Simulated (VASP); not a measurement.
# As (P6_3/mmc) in VASP: relaxation of cell and atoms with r2SCAN

Aim: the relaxation of cell and atoms of As with r2SCAN.

Program: VASP 6.6.1. These are calculated values, not measurements. Logs are shortened: lines on timing, memory, paths and dates and some standing lists are left out, and cuts for length are marked.

### Step 1. The cell of the first run

It takes space group P6_3/mmc (No. 194, hexagonal). Conventional cell: a = 2.957 Å, b = 2.957 Å, c = 10.044 Å, α = 90.00°, β = 90.00°, γ = 120.00°. Within 3.9 Å of As (site symmetry -3m) lie 12 As at 2.96 to 3.04 Å. Within 3.9 Å of As (site symmetry -6m2) lie 12 As at 2.96 to 3.04 Å.

This isn't the form of As at room conditions, which is rhombohedral.

### Step 2. Relaxation of cell and atoms, r2SCAN

File POSCAR:

```
As
1.0
    2.9569250576      0.0000000000      0.0000000000
   -1.4784625288      2.5607722170      0.0000000000
    0.0000000000      0.0000000000     10.0436321436
As
4
Direct
    0.0000000000      0.0000000000      0.0000000000
    0.0000000000      0.0000000000      0.5000000000
    0.3333333333      0.6666666667      0.7500000000
    0.6666666667      0.3333333333      0.2500000000
```

File INCAR.step1:

```
SYSTEM = As
PREC     = Accurate       ! precision mode
ENCUT    = 600            ! plane-wave cutoff, eV
ISMEAR   = 0              ! smearing method
SIGMA    = 0.1            ! smearing width, eV
LREAL    = .False.        ! projectors in reciprocal space
LASPH    = .True.         ! aspherical terms in the spheres
NELM     = 100            ! most SCF steps
GGA      = PE             ! functional
ALGO     = Normal         ! electronic algorithm
EDIFF    = 1E-4           ! SCF threshold, eV
LWAVE    = .True.         ! write WAVECAR
LCHARG   = .False.        ! write CHGCAR
```

File INCAR.step2:

```
SYSTEM = As
PREC     = Accurate       ! precision mode
ENCUT    = 600            ! plane-wave cutoff, eV
EDIFF    = 1E-6           ! SCF threshold, eV
ISMEAR   = 0              ! smearing method
SIGMA    = 0.1            ! smearing width, eV
LREAL    = .False.        ! projectors in reciprocal space
LASPH    = .True.         ! aspherical terms in the spheres
NELM     = 100            ! most SCF steps
ALGO     = Normal         ! electronic algorithm
ISIF     = 3              ! what is computed and relaxed
LWAVE    = .False.        ! write WAVECAR
LCHARG   = .False.        ! write CHGCAR
METAGGA  = R2SCAN         ! meta-GGA
LMIXTAU  = .True.       
IBRION   = 2              ! ionic algorithm
NSW      = 100            ! ionic steps
EDIFFG   = -0.01          ! ionic threshold
ISTART   = 1
```

File KPOINTS:

```
Automatic mesh
0
Gamma
  18 18 6
  0 0 0
```

Potentials or basis: VASP PAW PBE potentials, release 64 (As).

Run with:

```console
$ cat potpaw_PBE.64/As/POTCAR > POTCAR
$ cp INCAR.step1 INCAR
$ mpirun -np 1 vasp_std > vasp.out
$ cp INCAR.step2 INCAR
$ mpirun -np 1 vasp_std > vasp.out
```

OUTCAR:

```text
SYSTEM = As
   PREC = Accurate
   ENCUT = 600
   EDIFF = 1E-6
   ISMEAR = 0
   LREAL = .False.
   LASPH = .True.
   NELM = 100
   ISIF = 3
   METAGGA = R2SCAN
   IBRION = 2
   NSW = 100
   EDIFFG = -0.01
   ISTART = 1

 ion  position               nearest neighbor table
   1  0.000  0.000  0.000-
   2  0.000  0.000  0.500-
   3  0.333  0.667  0.750-
   4  0.667  0.333  0.250-

  LATTYP: Found a hexagonal cell.
 ALAT       =     2.9569250576
 C/A-ratio  =     3.3966475132

  Lattice vectors:

 A1 = (   2.9569250576,   0.0000000000,   0.0000000000)
 A2 = (  -1.4784625288,   2.5607722170,   0.0000000000)
 A3 = (   0.0000000000,   0.0000000000,  10.0436321436)

Analysis of symmetry for initial positions (statically):
=====================================================================
 Subroutine PRICEL returns:
 Original cell was already a primitive cell.

 Routine SETGRP: Setting up the symmetry group for a
 hexagonal supercell.

 Subroutine GETGRP returns: Found 24 space group operations
 (whereof 12 operations were pure point group operations)
 out of a pool of 24 trial point group operations.

The static configuration has the point symmetry D_3d.
 The point group associated with its full space group is D_6h.

Analysis of symmetry for dynamics (positions and initial velocities):
=====================================================================
 Subroutine PRICEL returns:
 Original cell was already a primitive cell.

 Routine SETGRP: Setting up the symmetry group for a
 hexagonal supercell.

 Subroutine GETGRP returns: Found 24 space group operations
 (whereof 12 operations were pure point group operations)
 out of a pool of 24 trial point group operations.

The dynamic configuration has the point symmetry D_3d.
 The point group associated with its full space group is D_6h.

 Subroutine INISYM returns: Found 24 space group operations
 (whereof 12 operations are pure point group operations),
 and found     1 'primitive' translations

----------------------------------------------------------------------------------------

                                     Primitive cell

  volume of cell :      76.0505

  direct lattice vectors                    reciprocal lattice vectors
     2.956925058  0.000000000  0.000000000     0.338189160  0.195253602  0.000000000
    -1.478462529  2.560772217  0.000000000     0.000000000  0.390507205  0.000000000
     0.000000000  0.000000000 10.043632144     0.000000000  0.000000000  0.099565574

  length of vectors
     2.956925058  2.956925058 10.043632144     0.390507205  0.390507205  0.099565574

  position of ions in fractional coordinates (direct lattice)
     0.000000000  0.000000000  0.000000000
     0.000000000  0.000000000  0.500000000
     0.333333333  0.666666667  0.750000000
     0.666666667  0.333333333  0.250000000

  ion indices of the primitive-cell ions
   primitive index   ion index
                 1           1
                 2           2
                 3           3
                 4           4

----------------------------------------------------------------------------------------

 KPOINTS: Automatic mesh

Automatic generation of k-mesh.
 Grid dimensions read from file:
 generate k-points for:   18   18    6

 Generating k-lattice:

  Cartesian coordinates                     Fractional coordinates (reciprocal lattice)
     0.018788287  0.010847422  0.000000000     0.055555556  0.000000000  0.000000000
     0.000000000  0.021694845  0.000000000     0.000000000  0.055555556  0.000000000
     0.000000000  0.000000000  0.016594262     0.000000000  0.000000000  0.166666667

  Length of vectors
     0.021694845  0.021694845  0.016594262

  Shift w.r.t. Gamma in fractional coordinates (k-lattice)
     0.000000000  0.000000000  0.000000000

 Subroutine IBZKPT returns following result:
 ===========================================

 Found    148 irreducible k-points:

 Following reciprocal coordinates:
            Coordinates               Weight
  0.000000  0.000000  0.000000      1.000000
  0.055556 -0.000000  0.000000      6.000000
  0.111111 -0.000000  0.000000      6.000000
  0.166667 -0.000000  0.000000      6.000000
  0.222222  0.000000  0.000000      6.000000
  0.277778  0.000000  0.000000      6.000000
[... 16 lines left out ...]
  0.333333  0.111111  0.000000     12.000000
  0.388889  0.111111  0.000000     12.000000
 [... further k-points ...]
   k-points           NKPTS =    148   k-points in BZ     NKDIM =    148   number of bands    NBANDS=     14
   number of dos      NEDOS =    301   number of ions     NIONS =      4
   total plane-waves  NPLWV =  46080
   dimension x,y,z NGX =    24 NGY =   24 NGZ =   80
   dimension x,y,z NGXF=    48 NGYF=   48 NGZF=  160
   ions per type =               4
   NGX,Y,Z   is equivalent  to a cutoff of  13.49, 13.49, 13.24 a.u.
   NGXF,Y,Z  is equivalent  to a cutoff of  26.99, 26.99, 26.48 a.u.
 SYSTEM =  As
   PREC   = accura    normal or accurate (medium, high low for compatibility)
   ISTART =      1    job   : 0-new  1-cont  2-samecut
   ICHARG =      0    charge: 1-file 2-atom 10-const
   ISPIN  =      1    spin polarized calculation?
   LNONCOLLINEAR =      F non collinear calculations
   LSORBIT =      F    spin-orbit coupling
   LASPH  =      T    aspherical Exc in radial PAW
   ENCUT  =  600.0 eV  44.10 Ry    6.64 a.u.   5.91  5.91 20.06*2*pi/ulx,y,z
   NELM   =    100;   NELMIN=  2; NELMDL=  0     # of ELM steps
   EDIFF  = 0.1E-05   stopping-criterion for ELM
   LREAL  =      F    real-space projection
   EDIFFG = -.1E-01   stopping-criterion for IOM
   NSW    =    100    number of steps for IOM
   IBRION =      2    ionic relax: 0-MD 1-quasi-New 2-CG
   NFREE  =      1    steps in history (QN), initial steepest desc. (CG)
   ISIF   =      3    stress and relaxation
   ISYM   =      2    0-nonsym 1-usesym 2-fastsym
   POTIM  = 0.5000    time-step for ionic-motion
   TEBEG  =    0.0;   TEEND  =   0.0 temperature during run
   PSTRESS=    0.0 pullay stress
   NELECT =      20.0000    total number of electrons
   NUPDOWN=      -1.0000    fix difference up-down
   EMIN   =  10.00;   EMAX   =-10.00  energy-range for DOS
   EFERMI =   0.00;   METHOD = LEGACY
   ISMEAR =     0;   SIGMA  =   0.10  broadening in eV -4-tet -1-fermi 0-gaus
   EFERMI_NEDOS =   21; number of points for ismear=-14 and -15
   IALGO  =     38    algorithm
   IMIX   =      4    mixing-type and parameters
     AMIX     =   0.40;   BMIX     =  1.00
     AMIX_MAG =   1.60;   BMIX_MAG =  1.00
  volume/ion in A,a.u.               =      19.01       128.30
  Fermi-wavevector in a.u.,A,eV,Ry     =   1.048860  1.982058 14.967865  1.100107
  Thomas-Fermi vector in A             =   2.183799
   LORBIT       =      0    0 simple, 1 ext, 2 COOP (PROOUT), +10 PAW based schemes
   METAGGA = R2SCAN    functional components
   LHFCALC =     F    Hartree Fock is set to
   AEXX    =    0.0000 exact exchange contribution
   IVDW    =     0    specifies the selected vdW correction
   LEPSILON=     F    determine dielectric tensor
   LRPA    =     F    only Hartree local field effects (RPA)
 conjugate gradient relaxation of ions
 non-spin polarized calculation
 Gauss-broadening in eV      SIGMA  =   0.10
  energy-cutoff  :      600.00
  volume of cell :       76.05
 maximum number of plane-waves:      2558
 NGX is ok and might be reduce to    24
   NGX = 11   NGY = 11   NGZ = 41

--------------------------------------- Ionic step        1  -------------------------------------------

 number of electron      20.0000001 magnetization

 Free energy of the ion-electron system (eV)
  ---------------------------------------------------
  ext. energy  EPLUGINS =         0.00000000
  ---------------------------------------------------
  free energy    TOTEN  =       -55.98956426 eV

  energy without entropy =      -55.97914456  energy(sigma->0) =      -55.98435441

------------------------ aborting loop because EDIFF is reached ----------------------------------------

  FORCE on cell =-STRESS in cart. coord.  units (eV):
  Direction    XX          YY          ZZ          XY          YZ          ZX
  --------------------------------------------------------------------------------------
  -------------------------------------------------------------------------------------
  Total       -0.0280064     -0.0280064      0.0657311     -0.0000000      0.0000000     -0.0000000
  in kB       -0.5900189     -0.5900189      1.3847760     -0.0000000      0.0000000     -0.0000000
  external PRESSURE =       0.0682461 kB  Pullay stress =       0.0000000 kB
[... 95 lines left out ...]
  FREE ENERGIE OF THE ION-ELECTRON SYSTEM (eV)
  ---------------------------------------------------
  free  energy   TOTEN  =       -55.9900019154 eV

  energy  without entropy=      -55.9788682794  energy(sigma->0) =      -55.98443510

[... ionic steps 4 to 11 ...]

--------------------------------------- Ionic step       12  -------------------------------------------

 number of electron      19.9999996 magnetization

------------------------ aborting loop because EDIFF is reached ----------------------------------------
[... 71 lines left out ...]
--------------------------------------- Ionic step       14  -------------------------------------------

 number of electron      19.9999996 magnetization

 Free energy of the ion-electron system (eV)
  ---------------------------------------------------
  ext. energy  EPLUGINS =         0.00000000
  ---------------------------------------------------
  free energy    TOTEN  =       -56.00928719 eV

  energy without entropy =      -56.00061929  energy(sigma->0) =      -56.00495324

 E-fermi :   6.2885     XC(G=0): -11.3054

 val. band max:        6.2835930499   @ k =   0.3333   0.1111   0.0000
 cond. band min:       6.2986159362   @ k =   0.2222   0.2222   0.5000
 fundamental gap:      0.0150228863
 Fermi energy:         6.2885103493

 k-point     1 :       0.0000    0.0000    0.0000
  band No.  band energies     occupation
      1      -9.5375      2.00000
      2      -8.2886      2.00000
      3      -8.2703      2.00000
      4      -5.9766      2.00000
      5      -0.8362      2.00000
      6       4.1018      2.00000
      7       4.1044      2.00000
      8      10.6541      0.00000
      9      11.7051      0.00000
     10      11.7051      0.00000
     11      12.2940      0.00000
     12      12.2940      0.00000
     13      12.3259      0.00000
     14      12.3259      0.00000
[... 377 lines left out ...]
      1      -4.9843      2.00000
      2      -4.0574      2.00000
      3      -4.0102      2.00000
      4      -2.8606      2.00000
      5       0.1274      2.00000
      6       0.4953      2.00000
      7       1.0974      2.00000
      8       2.4159      2.00000
      9       3.8361      2.00000
     10       5.8230      2.00000
     11       6.0246      1.99981
     12       6.6291      0.00000
     13       7.3728      0.00000
     14       8.3015      0.00000

 [... further k-points ...]
[... 5 lines left out ...]
  --------------------------------------------------------------------------------------
  -------------------------------------------------------------------------------------
  Total       -0.0190199     -0.0190199     -0.0070999     -0.0000000      0.0000000      0.0000000
  in kB       -0.3970631     -0.3970631     -0.1482181     -0.0000000      0.0000000      0.0000000
  external PRESSURE =      -0.3141147 kB  Pullay stress =       0.0000000 kB
[... 19 lines left out ...]
  FREE ENERGIE OF THE ION-ELECTRON SYSTEM (eV)
  ---------------------------------------------------
  free  energy   TOTEN  =       -56.0092871860 eV

  energy  without entropy=      -56.0006192929  energy(sigma->0) =      -56.00495324

 reached required accuracy - stopping structural energy minimisation
```

Wall time 1.9 h (1 thread of Oxide Virtual Turin-like, shared host); peak memory 0.31 GiB.

Results:

```
Free energy                           : -56.0093 eV
Relaxed volume                        : 19.19 Å³/atom
Relaxed cell                          : a = 2.909 Å, b = 2.909 Å, c = 10.471 Å, α = 90.00°, β = 90.00°, γ = 120.00°
Space group after relaxing (to 0.1 Å) : P6_3/mmc (No. 194)
Energy gained by relaxing             : 4.9 meV/atom
Ionic steps                           : 14
Pressure after relaxing               : 0.0 GPa
```

Step by step:
```csv
step,energy change (eV),largest force (eV/Å),pressure (GPa),volume (Å³)
1,0.0000,0.0000,0.01,76.05
2,-0.0001,0.0000,0.01,76.06
3,-0.0004,0.0000,0.03,76.09
4,-0.0018,0.0000,0.09,76.14
5,-0.0073,0.0000,0.20,76.23
6,-0.0189,0.0000,0.29,76.39
7,0.0047,0.0000,0.88,76.61
8,-0.0193,0.0000,0.34,76.44
9,-0.0194,0.0000,0.32,76.43
10,-0.0195,0.0000,0.29,76.47
11,-0.0195,0.0000,0.27,76.49
12,-0.0196,0.0000,0.25,76.52
13,-0.0197,0.0000,0.14,76.59
14,-0.0197,0.0000,-0.03,76.75
```

Final structure:
```cif
data_structure
_symmetry_space_group_name_H-M 'P 1'
_symmetry_Int_Tables_number 1
_cell_length_a 2.9092
_cell_length_b 2.9092
_cell_length_c 10.4711
_cell_angle_alpha 90.000
_cell_angle_beta 90.000
_cell_angle_gamma 120.000
_cell_volume 76.75
loop_
_atom_site_label
_atom_site_type_symbol
_atom_site_fract_x
_atom_site_fract_y
_atom_site_fract_z
_atom_site_occupancy
As1 As 0.00000 0.00000 0.00000 1
As2 As 0.00000 0.00000 0.50000 1
As3 As 0.33333 0.66667 0.75000 1
As4 As 0.66667 0.33333 0.25000 1
```

Caveat: the highest band isn't always empty, so the run may have too few bands; the PAW data sets were made with another functional, which shifts forces and pressure a little.

A second look at the settings:

There is a warning in the output of the VASP run above:

```
Your highest band is occupied at some k-points! Unless you are
performing a calculation for an insulator or semiconductor, without
unoccupied bands, you have included TOO FEW BANDS!! Please increase
the parameter NBANDS in file INCAR to ensure that the highest band
is unoccupied at all k-points. It is always recommended to include
a few unoccupied bands to accelerate the convergence of
molecular-dynamics runs (even for insulators or semiconductors),
since the presence of unoccupied bands improves wavefunction
prediction and helps to suppress 'band-crossings'.
```

With 14 bands the highest one wasn't always empty. A run without an empty band can't tell whether further states should be occupied, and if they should, its results are off.

The run was repeated with this line in the INCAR, and nothing else changed:

```
NBANDS = 20
```

The warning no longer appears.

|  | first run | second run |
| --- | --- | --- |
| energy per atom, σ → 0 (eV) | -14.0012 | -14.0012 |
| relaxed volume per atom (Å³) | 19.19 | 19.18 |
| relaxed length of the first cell vector (Å) | 2.909 | 2.908 |
| relaxed length of the third cell vector (Å) | 10.471 | 10.474 |

Here the values hardly move, which could only be known by checking.

Both runs used VASP 6.6.1, the later one in a build with local bug fixes. The second took 42 min on one core of an Intel Xeon 6975P-C, on a shared host.
